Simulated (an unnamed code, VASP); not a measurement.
# Cross-check of AgBr (Bromargyrite) between VASP and the unnamed code

Aim: how closely do two programs agree when they are given the same cell, functional and k mesh?

Program: the unnamed code. Level of theory: plane waves, with VASP 6.6.1 beside it; G0W0 gap at PBE. Results are calculated unless marked as measured.

In doubt: one-shot GW on d or f shells is unsure, so the values of those runs are not to be relied on.

## Step 1: The starting structure

Symmetry: Fm-3m, No. 225, cubic system. The conventional cell has a = 5.774 Å, b = 5.774 Å, c = 5.774 Å, α = 90.00°, β = 90.00°, γ = 90.00°. Nearest to Ag lie 6 Br at 2.89 Å. Nearest to Br lie 6 Ag at 2.89 Å. Farther neighbours and most contacts between anions are not listed.

As a file:

```xyz
2
Lattice="0.0000 2.8872 2.8872 2.8872 0.0000 2.8872 2.8872 2.8872 0.0000" Properties=species:S:1:pos:R:3 pbc="T T T"
Ag    0.0000    0.0000    0.0000
Br    2.8872    2.8872    2.8872
```

## Step 2: VASP: G0W0 gap, PBE

Quasiparticle shifts depend on high empty states and on the cores, so they are the hardest test of two PAW sets.

Lines of VASP's logs that name or quote its potential files are left out.

The run reads the wave functions of an earlier VASP run, which isn't shown here.

File INCAR:

```
SYSTEM = AgBr
PREC = Accurate
ENCUT = 300
ISMEAR = 0
SIGMA = 0.01
LREAL = .FALSE.
GGA = PE
NBANDS = 144
ALGO = EVGW0
NELMGW = 1
ENCUTGW = 120
NOMEGA = 48
PRECFOCK = Fast
NBANDSGW = 24
LWAVE = .FALSE.
LCHARG = .FALSE.
```

File POSCAR:

```
AgBr
1.0
    0.0000000000      2.8872500000      2.8872500000
    2.8872500000      0.0000000000      2.8872500000
    2.8872500000      2.8872500000      0.0000000000
Ag Br
1 1
Direct
    0.0000000000      0.0000000000      0.0000000000
    0.5000000000      0.5000000000      0.5000000000
```

File KPOINTS:

```
Automatic mesh
0
Gamma
4 4 4
0 0 0
```

Potentials, in the order of the species: Ag_GW and Br_GW (PBE family, release 64).

On the command line:

```
$ mpirun -np 8 vasp_std
```

Numbers of over 12 decimals in the logs are rounded to 6 here.

The program printed:

```text
[banner, memory and clock lines left out]
running    8 mpi-ranks, on    1 nodes
 distrk:  each k-point on    8 cores,    1 groups
 distr:  one band on    1 cores,    8 groups

 POSCAR found type information on POSCAR AgBr
 POSCAR found :  2 types and       2 ions
|                                                                             |
|           W    W    AA    RRRRR   N    N  II  N    N   GGGG   !!!           |
|           W    W   A  A   R    R  NN   N  II  NN   N  G    G  !!!           |
|           W    W  A    A  R    R  N N  N  II  N N  N  G       !!!           |
|           W WW W  AAAAAA  RRRRR   N  N N  II  N  N N  G  GGG   !            |
|           WW  WW  A    A  R   R   N   NN  II  N   NN  G    G                |
|           W    W  A    A  R    R  N    N  II  N    N   GGGG   !!!           |
|                                                                             |
|     For optimal performance we recommend to set                             |
|       NCORE = 2 up to number-of-cores-per-socket                            |
|     NCORE specifies how many cores store one orbital (NPAR=cpu/NCORE).      |
|     This setting can greatly improve the performance of VASP for DFT.       |
|     The default, NCORE=1 might be grossly inefficient on modern             |
|     multi-core architectures or massively parallel machines. Do your [...]  |
|     Unfortunately you need to use the default for GW and RPA                |
|     calculations (for HF NCORE is supported but not extensively tested      |
|     yet).                                                                   |
|                                                                             |

|                                                                             |
|           W    W    AA    RRRRR   N    N  II  N    N   GGGG   !!!           |
|           W    W   A  A   R    R  NN   N  II  NN   N  G    G  !!!           |
|           W    W  A    A  R    R  N N  N  II  N N  N  G       !!!           |
|           W WW W  AAAAAA  RRRRR   N  N N  II  N  N N  G  GGG   !            |
|           WW  WW  A    A  R   R   N   NN  II  N   NN  G    G                |
|           W    W  A    A  R    R  N    N  II  N    N   GGGG   !!!           |
|                                                                             |
|     The default for ENCUTGWSOFT is different in this version of VASP.       |
|     please manually set ENCUTGWSOFT =120 in the INCAR file.                 |
|                                                                             |

 LDA part: xc-table for (Slater+PW92), standard interpolation
 found WAVECAR, reading the header
 POSCAR, INCAR and KPOINTS ok, starting setup
 FFT: planning ... GRIDC
 FFT: planning ... GRID_SOFT
 FFT: planning ... GRID
 reading WAVECAR
 the WAVECAR file was read successfully
 initial charge from wavefunction

 The Fermi energy was updated, please check that it is located mid-gap
 values below the HOMO (VB) or above the LUMO (CB) will cause erroneous energies
 E-fermi :   3.8025

 calculate exact exchange contribution
 the WAVEDER file was read successfully
|                                                                             |
|           W    W    AA    RRRRR   N    N  II  N    N   GGGG   !!!           |
|           W    W   A  A   R    R  NN   N  II  NN   N  G    G  !!!           |
|           W    W  A    A  R    R  N N  N  II  N N  N  G       !!!           |
|           W WW W  AAAAAA  RRRRR   N  N N  II  N  N N  G  GGG   !            |
|           WW  WW  A    A  R   R   N   NN  II  N   NN  G    G                |
|           W    W  A    A  R    R  N    N  II  N    N   GGGG   !!!           |
|                                                                             |
|     Automatic setting of frequency mesh for GW failed. Frequency mesh       |
|     properly not suitable for determining QP energies. Consider             |
|     increasing number of kpoints.                                           |
|                                                                             |

energies w=
    0.000    0.000    0.372    0.000    0.742    0.000    1.108    0.000
    1.471    0.000    1.828    0.000    2.180    0.000    2.524    0.000
    2.862    0.000    3.195    0.000    3.520    0.000    3.841    0.000
    4.157    0.000    4.470    0.000    4.780    0.000    5.088    0.000
    5.397    0.000    5.706    0.000    6.018    0.000    6.334    0.000
    6.656    0.000    6.986    0.000    7.325    0.000    7.677    0.000
    8.043    0.000    8.428    0.000    8.833    0.000    9.264    0.000
    9.726    0.000   10.225    0.000   10.767    0.000   11.365    0.000
   12.026    0.000   12.767    0.000   13.609    0.000   14.574    0.000
   15.697    0.000   17.028    0.000   18.629    0.000   20.600    0.000
   23.089    0.000   26.332    0.000   30.731    0.000   37.031    0.000
   46.781    0.000   63.825    0.000  101.040    0.000  244.806    0.000
 responsefunction array rank=     152
 LDA part: xc-table for (Slater+PW92), standard interpolation

 allocating   6 responsefunctions rank=   152
 shmem allocating  48 responsefunctions rank=   152
 response function shared by NCSHMEM nodes    1
 Doing            6  frequencies on each core in blocks of           48
NQ=   1    0.0000    0.0000    0.0000,
|.........|.........|.........|.........|.........|.........|.........|.........
 performed        210000 updates of chi_q(r,r)
 total number of BLAS operations         31.65 Gflops
NQ=   2    0.2500    0.0000    0.0000,
|.........|.........|.........|.........|.........|.........|.........|.........
 performed        669000 updates of chi_q(r,r)
 total number of BLAS operations        114.39 Gflops
NQ=   3    0.5000    0.0000    0.0000,
|.........|.........|.........|.........|.........|.........|.........|.........
 performed       1004000 updates of chi_q(r,r)
 total number of BLAS operations        165.46 Gflops
NQ=   4    0.2500    0.2500    0.0000,
|.........|.........|.........|.........|.........|.........|.........|.........
 performed       1415000 updates of chi_q(r,r)
 total number of BLAS operations        238.51 Gflops
NQ=   5    0.5000    0.2500    0.0000,
|.........|.........|.........|.........|.........|.........|.........|.........
 performed       1985000 updates of chi_q(r,r)
 total number of BLAS operations        331.79 Gflops
NQ=   6   -0.2500    0.2500    0.0000,
|.........|.........|.........|.........|.........|.........|.........|.........
 performed       2486000 updates of chi_q(r,r)
 total number of BLAS operations        414.92 Gflops
NQ=   7    0.5000    0.5000    0.0000,
|.........|.........|.........|.........|.........|.........|.........|.........
 performed       2793000 updates of chi_q(r,r)
 total number of BLAS operations        470.29 Gflops
NQ=   8   -0.2500    0.5000    0.2500,
|.........|.........|.........|.........|.........|.........|.........|.........
 performed       3211000 updates of chi_q(r,r)
 total number of BLAS operations        539.66 Gflops
 resolving degeneracies of screened two electron integrals

 calculate QP shifts <psi_nk| G(iteration)W_0 |psi_nk>: iteration 1
 entering main loop
```

From OUTCAR (step 2):

```text
ion  position               nearest neighbor table
   1  0.000  0.000  0.000-   2 2.89   2 2.89   2 2.89   2 2.89   2 2.89   2 2.89
   2  0.500  0.500  0.500-   1 2.89   1 2.89   1 2.89   1 2.89   1 2.89   1 2.89

  LATTYP: Found a face centered cubic cell.
 ALAT       =     5.7745000000

 Subroutine GETGRP returns: Found 48 space group operations
 (whereof 48 operations were pure point group operations)

The static configuration has the point symmetry O_h .

 Found      8 irreducible k-points:

   k-points           NKPTS =      8   k-points in BZ     NKDIM =     64   number of bands    NBANDS=    144

   dimension x,y,z NGX =    24 NGY =   24 NGZ =   24
   dimension x,y,z NGXF=    48 NGYF=   48 NGZF=   48

   ENCUT  =  300.0 eV  22.05 Ry    4.70 a.u.   5.77  5.77  5.77*2*pi/ulx,y,z

   NELECT =      18.0000    total number of electrons

  energy-cutoff  :      300.00
  volume of cell :       48.14
      direct lattice vectors                 reciprocal lattice vectors
     0.000000000  2.887250000  2.887250000    -0.173175167  0.173175167  0.173175167
     2.887250000  0.000000000  2.887250000     0.173175167 -0.173175167  0.173175167
     2.887250000  2.887250000  0.000000000     0.173175167  0.173175167 -0.173175167

 k-points in reciprocal lattice and weights: Automatic mesh
   0.00000000  0.00000000  0.00000000       0.016
   0.25000000  0.00000000  0.00000000       0.125
   0.50000000  0.00000000  0.00000000       0.062
   0.25000000  0.25000000  0.00000000       0.094
   0.50000000  0.25000000  0.00000000       0.375
  -0.25000000  0.25000000  0.00000000       0.188
   0.50000000  0.50000000  0.00000000       0.047
  -0.25000000  0.50000000  0.25000000       0.094

 E-fermi :   3.8025

 QP shifts <psi_nk| G(iteration)W_0 |psi_nk>: iteration 1
 for sc-GW calculations column KS-energies equals QP-energies in previous step
 and V_xc(KS)=  KS-energies - (<T + V_ion + V_H > + <T+V_H+V_ion>^1  + <V_x>^1)
 k-point   1 :       0.0000    0.0000    0.0000
  band No.  KS-energies  QP-energies   sigma(KS)   V_xc(KS)     V^pw_x(r,r')   Z            occupation Imag(sigma)
    ...
      6       0.7522      -0.7101     -16.6114     -14.5300     -21.3495       0.7025       2.0000       0.4078
      7       1.6070       0.7301     -14.1766     -12.9979     -16.5638       0.7439       2.0000       0.1819
      8       1.6070       0.7301     -14.1766     -12.9979     -16.5638       0.7439       2.0000       0.1819
      9       1.6070       0.7301     -14.1766     -12.9979     -16.5638       0.7439       2.0000       0.1819
     10       4.1250       4.3058      -9.4788      -9.7058      -5.5551       0.7964       0.0000      -0.0545
     11      13.3857      13.6443      -9.3876      -9.7208      -4.8479       0.7762       0.0000      -0.1710
     12      13.3857      13.6443      -9.3876      -9.7208      -4.8479       0.7762       0.0000      -0.1710
     13      13.3857      13.6443      -9.3876      -9.7208      -4.8479       0.7762       0.0000      -0.1710
    ...

 k-point   2 :       0.2500    0.0000    0.0000
  band No.  KS-energies  QP-energies   sigma(KS)   V_xc(KS)     V^pw_x(r,r')   Z            occupation Imag(sigma)
    ...
      6       0.8930      -0.6066     -16.6214     -14.5073     -21.2087       0.7093       2.0000       0.3742
      7       1.2197      -0.1309     -15.9517     -14.0764     -19.8502       0.7201       2.0000       0.3216
      8       2.7351       1.6872     -15.5418     -14.1446     -18.4244       0.7500       2.0000       0.2333
      9       2.7351       1.6872     -15.5418     -14.1446     -18.4244       0.7500       2.0000       0.2333
     10       6.3137       6.5563     -10.1724     -10.4822      -6.2176       0.7828       0.0000      -0.0606
     11      10.6179      10.8576      -9.1586      -9.4670      -4.4762       0.7772       0.0000      -0.1493
     12      11.6979      11.9777      -9.2082      -9.5668      -4.5172       0.7801       0.0000      -0.1702
     13      11.6979      11.9777      -9.2082      -9.5668      -4.5172       0.7801       0.0000      -0.1702
    ...

 k-point   3 :       0.5000    0.0000    0.0000
  band No.  KS-energies  QP-energies   sigma(KS)   V_xc(KS)     V^pw_x(r,r')   Z            occupation Imag(sigma)
    ...
      6       1.0432      -0.4631     -16.8277     -14.7089     -21.4283       0.7109       2.0000       0.3737
      7       1.3769      -0.0419     -16.4849     -14.5141     -20.6383       0.7199       2.0000       0.3392
      8       3.4799       2.4349     -16.0446     -14.6633     -18.9341       0.7566       2.0000       0.2375
      9       3.4799       2.4349     -16.0446     -14.6633     -18.9341       0.7566       2.0000       0.2375
     10       7.2420       7.3418      -8.1836      -8.3084      -4.2333       0.7999       0.0000      -0.0795
     11       9.9466      10.4366     -11.3774     -12.0337      -5.9459       0.7466       0.0000      -0.1976
     12      10.2582      10.5042      -8.9112      -9.2258      -4.4196       0.7819       0.0000      -0.1230
     13      10.2582      10.5042      -8.9112      -9.2258      -4.4196       0.7819       0.0000      -0.1230
    ...

 k-point   4 :       0.2500    0.2500    0.0000
  band No.  KS-energies  QP-energies   sigma(KS)   V_xc(KS)     V^pw_x(r,r')   Z            occupation Imag(sigma)
    ...
      6       0.8285      -0.6412     -16.7043     -14.6163     -21.4504       0.7039       2.0000       0.4071
      7       1.6630       0.5133     -15.4359     -13.8724     -18.6864       0.7354       2.0000       0.2583
      8       1.6630       0.5133     -15.4359     -13.8724     -18.6864       0.7354       2.0000       0.2583
      9       1.8662       0.6813     -15.2858     -13.6769     -18.5036       0.7365       2.0000       0.2872
     10       6.7086       6.9573     -11.0859     -11.4064      -7.1686       0.7762       0.0000      -0.0507
     11      10.1474      10.4104      -9.0858      -9.4239      -4.4788       0.7778       0.0000      -0.1363
     12      11.3174      11.4182      -8.7850      -8.9132      -4.6216       0.7869       0.0000      -0.1074
     13      12.9292      13.2219      -9.1451      -9.5253      -4.1874       0.7703       0.0000      -0.2239
    ...

[... 4 further parts left out ...]
```

## Does the coarse frequency grid matter?

The log of VASP's run of step 2 holds a warning that should have been acted on:

```text
 -----------------------------------------------------------------------------
|                                                                             |
|           W    W    AA    RRRRR   N    N  II  N    N   GGGG   !!!           |
|           W    W   A  A   R    R  NN   N  II  NN   N  G    G  !!!           |
|           W    W  A    A  R    R  N N  N  II  N N  N  G       !!!           |
|           W WW W  AAAAAA  RRRRR   N  N N  II  N  N N  G  GGG   !            |
|           WW  WW  A    A  R   R   N   NN  II  N   NN  G    G                |
|           W    W  A    A  R    R  N    N  II  N    N   GGGG   !!!           |
|                                                                             |
|     Automatic setting of frequency mesh for GW failed. Frequency mesh       |
|     properly not suitable for determining QP energies. Consider             |
|     increasing number of kpoints.                                           |
|                                                                             |
 -----------------------------------------------------------------------------
```

NOMEGA = 48 has to cover frequencies up to 245 eV, and near 10 eV its points are 0.50 eV apart. Its first step, 0.37 eV, is too large beside a starting gap of 0.65 eV. The warning suggests more k points, but the grid itself can be refined on the same mesh. Unless CSHIFT is set, fewer frequencies also mean a wider broadening of the response, and a wide broadening shifts the quasiparticle levels.

The cure is more frequencies, with the end of the grid's dense part (OMEGAMAX) set by hand. CSHIFT is fixed as well, or the broadening would change with every grid. After a fresh ground state and empty bands, the GW step runs with these changes:

```diff
-NOMEGA = 48
+NOMEGA = 384
+MAXMEM = 1400
+OMEGAMAX = 30
+CSHIFT = 0.2
```

MAXMEM only caps each rank's memory. Started by `mpirun -np 8 vasp_std`, it gives these band edges in OUTCAR:

```text
 k-point   3 :       0.5000    0.0000    0.0000
  band No.  KS-energies  QP-energies   sigma(KS)   V_xc(KS)     V^pw_x(r,r')   Z            occupation Imag(sigma)
    ...
      9       3.4799       2.4842     -15.9783     -14.6633     -18.9341       0.7572       2.0000       0.0405
    ...
 k-point   1 :       0.0000    0.0000    0.0000
  band No.  KS-energies  QP-energies   sigma(KS)   V_xc(KS)     V^pw_x(r,r')   Z            occupation Imag(sigma)
    ...
     10       4.1250       4.3319      -9.4465      -9.7058      -5.5551       0.7978       0.0000      -0.0368
```

The series that tests it:

| run | NOMEGA | OMEGAMAX (eV) | CSHIFT (eV) | spacing near 10 eV (eV) | grid warning | gap (eV) |
| --- | --- | --- | --- | --- | --- | --- |
| first run | 48 | default | default | 0.50 | yes | 1.871 |
| the same again | 48 | default | default | 0.50 | yes | 1.871 |
| test | 192 | 30 | 0.4 | 0.24 | no | 1.869 |
| test | 192 | 30 | 0.2 | 0.24 | no | 1.854 |
| rerun | 384 | 30 | 0.2 | 0.15 | no | 1.848 |

Doubling the grid from 192 to 384 points moves the gap by 7 meV, and the warning is gone. Halving the broadening from 0.4 to 0.2 eV moves it by 15 meV. So the frequency integration is now good to about 0.02 eV. Differences are taken before rounding. The first run was on 8 MPI ranks of Intel Xeon Platinum 8488C (Sapphire Rapids), shared host. The new runs used another build of VASP 6.6.1, on 8 MPI ranks of AMD EPYC (Zen 4) in a virtual machine, shared host.

The gap goes from 1.871 to 1.848 eV. So the coarse grid happened to matter little here, which only the rerun could show. Convergence in the bands, the response cutoff and the k mesh is a separate matter, which this test doesn't settle.

[end of part 1 of 2]

[Lines on the potential files, build, host, timing and source positions are cut from VASP's logs without a mark.]

[Logs are printed without paths, hosts, clocks, repeated set-up lines and the standing remarks that a program may print on its own settings, such as how far it seeks lower states.]

[Hosts, paths, dates, database ids (printed as entryN), source tags and the programs' standing remarks are cut or masked in the printed files.]
